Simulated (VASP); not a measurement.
Runs of VASP 6.6.1 on GdO. Symmetry: F-43m, No. 216, cubic system. The conventional cell has a = 5.400 Å, b = 5.400 Å, c = 5.400 Å, α = 90.00°, β = 90.00°, γ = 90.00°. Around Gd (site symmetry -43m) lie 4 O at 2.34 Å. O (site symmetry -43m) has 4 Gd at 2.34 Å as nearest neighbours. The cell comes from a database or a generator and needn't be the stable form of this composition.

| level | spin | U | gap on the mesh (eV) | pressure (GPa) | moment (μB) |
| --- | --- | --- | --- | --- | --- |
| PBEsol+U | collinear, zero start | Gd f U = 4 eV | - | -3.9 | 7.86 |
| PBEsol+U | collinear, ferromagnetic start | Gd f U = 5 eV | none | -3.8 | 7.88 |
| PBE+U | collinear, ferromagnetic start | Gd f U = 8 eV | none | 0.1 | (a) |
| PBEsol+U | collinear, random start | Gd f U = 4 eV | none | -3.9 | 7.86 |
| PBEsol+U | off | Gd f U = 4 eV | 0.43 | (b) | - |

Alike in all rows: task single point; potentials or basis VASP PAW PBE potentials, release 64 (Gd, O); cell as given; k mesh 6 × 6 × 6; cutoff (eV) 520; smearing gaussian 0.05 eV.

Question: Estimate the missing entries.

Answer: (a) 7.92; (b) -4.1.

Caveats: spin-orbit coupling is left out, which moves the levels of the heavy elements; the PAW data sets were made with another functional, which shifts forces and pressure a little (some runs); a cell with one magnetic atom can't hold antiferromagnetic order, which such compounds often take (some runs); the bands computed are all filled at some k points, so no gap is given (some runs).

A k mesh can miss the band edges, and the runs leave out spin-orbit coupling on Gd.

A gap of «none» marks a metal or a gap under the smearing width.

Not every run made on this cell is shown here.

Wall time of the runs with 2 atoms in the input: PBEsol+U single point (4 runs), 22 to 83 s each; PBE+U single point, 2.8 min. They ran on one MPI rank of Intel Xeon Platinum 8375C (Ice Lake). Launch command: `mpirun -np 1 vasp_std > vasp.out`. Each time covers all that its run computed. The hosts were shared with other jobs, which can slow a run.

A closer look at the VASP input:

The output of one of the VASP runs behind these results (GdO, PBEsol+U, 6×6×6 mesh) holds a warning:

```
Your highest band is occupied at some k-points! Unless you are
performing a calculation for an insulator or semiconductor, without
unoccupied bands, you have included TOO FEW BANDS!! Please increase
the parameter NBANDS in file INCAR to ensure that the highest band
is unoccupied at all k-points. It is always recommended to include
a few unoccupied bands to accelerate the convergence of
molecular-dynamics runs (even for insulators or semiconductors),
since the presence of unoccupied bands improves wavefunction
prediction and helps to suppress 'band-crossings'.
```

With 16 bands the highest one wasn't always empty. A run without an empty band can't tell whether further states should be occupied, and if they should, its results are off.

So the calculation was run again with this line in the INCAR, and nothing else changed:

```
NBANDS = 23
```

The warning no longer appears.

|  | first run | second run |
| --- | --- | --- |
| energy per atom, σ → 0 (eV) | -11.2002 | -6.4336 |
| size of the cell's net moment (μB) | 7.86 | 0.00 |

With the change the energy per atom rises by 4.7666 eV and the net moment falls by 7.86 μB. The two runs also end with different moments, so these changes include that of the magnetic state. The second has the higher free energy, so it isn't the ground state, and its values don't replace the first's.

Both runs used VASP 6.6.1, the later one in a build with local bug fixes that don't change this comparison. The second took 35 s on one core of an Intel Xeon 6975P-C, on a shared host.
